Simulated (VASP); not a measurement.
# How thick must a slab of Pb(111) be?, part 4 of 7

How many layers does a slab of Pb(111) need before surface energy, work function and relaxation settle?

VASP 6.6.1; PBE; plane waves and PAW (Pb).

So far. Step 8 (Relaxing the slab, layers 6): The run ended after 10 ionic steps, 0.031 eV below its first step, once the forces on the free atoms met EDIFFG = -0.01. Step 9 (The vacuum level, layers 6): The vacuum level lies 3.80 eV above the Fermi level at the upper face; both faces agree, as the slab has next to no dipole.

### Step 10. Surface relaxation, layers 7

System of this step: Pb(111). The cell holds 7 atoms: 7 Pb. Its edges and angles: a = 3.557 Å, b = 3.557 Å, c = 32.424 Å, α = 90.0°, β = 90.0°, γ = 60.0°. It derives from Pb. 7 layers of fcc Pb, cut at this functional's lattice. Vacuum lies along c.

INCAR

```
SYSTEM = Pb
PREC = Normal
ENCUT = 320
EDIFF = 1E-06
NELM = 120
ISMEAR = 1
SIGMA = 0.15
LREAL = .FALSE.
ALGO = Fast
GGA = PE
NBANDS = 21
LORBIT = 11
LWAVE = .FALSE.
LCHARG = .FALSE.
KPAR = 4
IBRION = 2
NSW = 50
ISIF = 2
EDIFFG = -0.01
POTIM = 0.4
MAXMIX = 40
```

POSCAR

```
Pb
1.0
    3.5566619275      0.0000000000      0.0000000000
    1.7783309637      3.0801595819      0.0000000000
    0.0000000000      0.0000000000     32.4240138198
Pb
7
Direct
    0.0000000000      0.0000000000      0.2313100400
    0.3333333300      0.3333333300      0.3208733600
    0.6666666700      0.6666666700      0.4104366800
    0.0000000000      0.0000000000      0.5000000000
    0.3333333300      0.3333333300      0.5895633200
    0.6666666700      0.6666666700      0.6791266400
    0.0000000000      0.0000000000      0.7686899600
```

KPOINTS

```
Automatic mesh
0
Gamma
12 12 1
0 0 0
```

PAW data sets: Pb (PBE family, release 64).

The run is started by

```
$ mpirun -np 4 vasp_std
```

Output:

```text
[banner, memory and clock lines left out]
running    4 mpi-ranks, on    1 nodes
[...]
LDA part: xc-table for (Slater+PW92), standard interpolation
 POSCAR, INCAR and KPOINTS ok, starting setup
[...]
entering main loop
       N       E                     dE             d eps       ncg     rms          rms(c)
DAV:   1     0.116663876986E+03    0.11666E+03   -0.64338E+03   798   0.656E+02
DAV:   2    -0.108624873328E+02   -0.12753E+03   -0.12235E+03  1147   0.121E+02
DAV:   3    -0.240805578675E+02   -0.13218E+02   -0.12868E+02   963   0.453E+01
DAV:   4    -0.246865698853E+02   -0.60601E+00   -0.60259E+00  1247   0.992E+00
[...]
RMM:  21    -0.245490067340E+02   -0.68868E-05   -0.23913E-07   374   0.166E-03    0.423E-04
RMM:  22    -0.245490087896E+02   -0.20556E-05   -0.10829E-08   305   0.127E-03    0.218E-04
RMM:  23    -0.245490092150E+02   -0.42540E-06    0.68991E-08   285   0.116E-03
 [... a notice as in an earlier step ...]

   1 F= -.24549009E+02 E0= -.24544398E+02  d E =-.245490E+02
[... from here on, the cycles between the ionic steps are left out ...]
   2 F= -.24556277E+02 E0= -.24551708E+02  d E =-.726765E-02
   3 F= -.24573943E+02 E0= -.24569554E+02  d E =-.249333E-01
   4 F= -.24588367E+02 E0= -.24585266E+02  d E =-.393580E-01
   5 F= -.24588389E+02 E0= -.24585203E+02  d E =-.393797E-01
   6 F= -.24589692E+02 E0= -.24586687E+02  d E =-.130339E-02
   7 F= -.24592526E+02 E0= -.24590116E+02  d E =-.413723E-02
   8 F= -.24592568E+02 E0= -.24591396E+02  d E =-.417918E-02
   9 F= -.24593563E+02 E0= -.24591768E+02  d E =-.517396E-02
  10 F= -.24594027E+02 E0= -.24592147E+02  d E =-.464259E-03
  11 F= -.24594562E+02 E0= -.24592469E+02  d E =-.998723E-03
  12 F= -.24594858E+02 E0= -.24592759E+02  d E =-.296496E-03
  13 F= -.24595584E+02 E0= -.24593444E+02  d E =-.102262E-02
  14 F= -.24596309E+02 E0= -.24594067E+02  d E =-.174767E-02
  15 F= -.24596337E+02 E0= -.24594073E+02  d E =-.177551E-02
[...]
reached required accuracy - stopping structural energy minimisation
```

It took 53 s on 4 MPI ranks of Intel Xeon 6975P-C (Granite Rapids), shared host; peak memory 0.9 GiB.

OUTCAR, selected parts (step 10):

```text
  Total        0.0558774      0.0558774     -0.0735041     -0.0000000     -0.0000000      0.0000000
  in kB        0.2520367      0.2520367     -0.3315430     -0.0000000     -0.0000000      0.0000000
  external PRESSURE =       0.0575102 kB  Pullay stress =       0.0000000 kB

 POSITION                                       TOTAL-FORCE (eV/Angst)
 -----------------------------------------------------------------------------------
      0.00000      0.00000      7.67729        -0.000000     -0.000000      0.009298
      1.77833      1.02672     10.40369         0.000000      0.000000     -0.003440
      3.55666      2.05344     13.30290        -0.000000     -0.000000     -0.009104
      0.00000      0.00000     16.21201        -0.000000     -0.000000      0.000000
      1.77833      1.02672     19.12112         0.000000      0.000000      0.009104
      3.55666      2.05344     22.02032         0.000000     -0.000000      0.003440
      3.55666      0.00000     24.74672        -0.000000     -0.000000     -0.009298
 -----------------------------------------------------------------------------------
    total drift:                                0.000000      0.000000     -0.000000

  FREE ENERGIE OF THE ION-ELECTRON SYSTEM (eV)
  ---------------------------------------------------
  free  energy   TOTEN  =       -24.5963370886 eV

  energy  without entropy=      -24.5895437646  energy(sigma->0) =      -24.59407265

[... 1 part as in an earlier step ...]

[... 3 further parts left out ...]
[key lines of the parts left out:]
E-fermi :   1.5518
```

Relaxation path:

```csv
step,energy less that of the first step (eV),largest force (eV/Å)
1,0.0000,0.2239
2,-0.0073,0.2092
3,-0.0249,0.1596
4,-0.0394,0.0574
5,-0.0394,0.0568
6,-0.0407,0.0474
7,-0.0435,0.0361
8,-0.0436,0.0565
9,-0.0446,0.0295
10,-0.0450,0.0170
11,-0.0456,0.0339
12,-0.0458,0.0320
13,-0.0466,0.0255
14,-0.0473,0.0121
15,-0.0473,0.0093
```

The atoms that moved most (Å):

```csv
atom,dx,dy,dz,length
Pb1,0.000,0.000,0.177,0.177
Pb7,0.000,0.000,-0.177,0.177
Pb5,0.000,0.000,0.005,0.005
Pb3,0.000,0.000,-0.005,0.005
```

Final coordinates:

```xyz
7
Lattice="3.5567 0.0000 0.0000 1.7783 3.0802 0.0000 0.0000 0.0000 32.4240" Properties=species:S:1:pos:R:3
Pb    0.0000    0.0000    7.6773
Pb    1.7783    1.0267   10.4037
Pb    3.5567    2.0534   13.3029
Pb    0.0000    0.0000   16.2120
Pb    1.7783    1.0267   19.1211
Pb    3.5567    2.0534   22.0203
Pb    0.0000    0.0000   24.7467
```

The run ended after 15 ionic steps, 0.047 eV below its first step, once the forces on the free atoms met EDIFFG = -0.01.

The program warns that the highest band is occupied in this run, so too few bands may distort its numbers.

(Continued.)

[Lines on the potential files, build, host, timing and source positions are cut from VASP's logs without a mark.]

[Logs are printed without paths, hosts, clocks, repeated set-up lines and the standing remarks that a program may print on its own settings, such as how far it seeks lower states.]

[Hosts, paths, dates, database ids (printed as entryN), source tags and the programs' standing remarks are cut or masked in the printed files.]

[Runs that stopped without an error message from VASP are left out.]

[In band tables of VASP the shares of atoms and orbitals are scaled to a sum of 1 inside the atoms' spheres.]
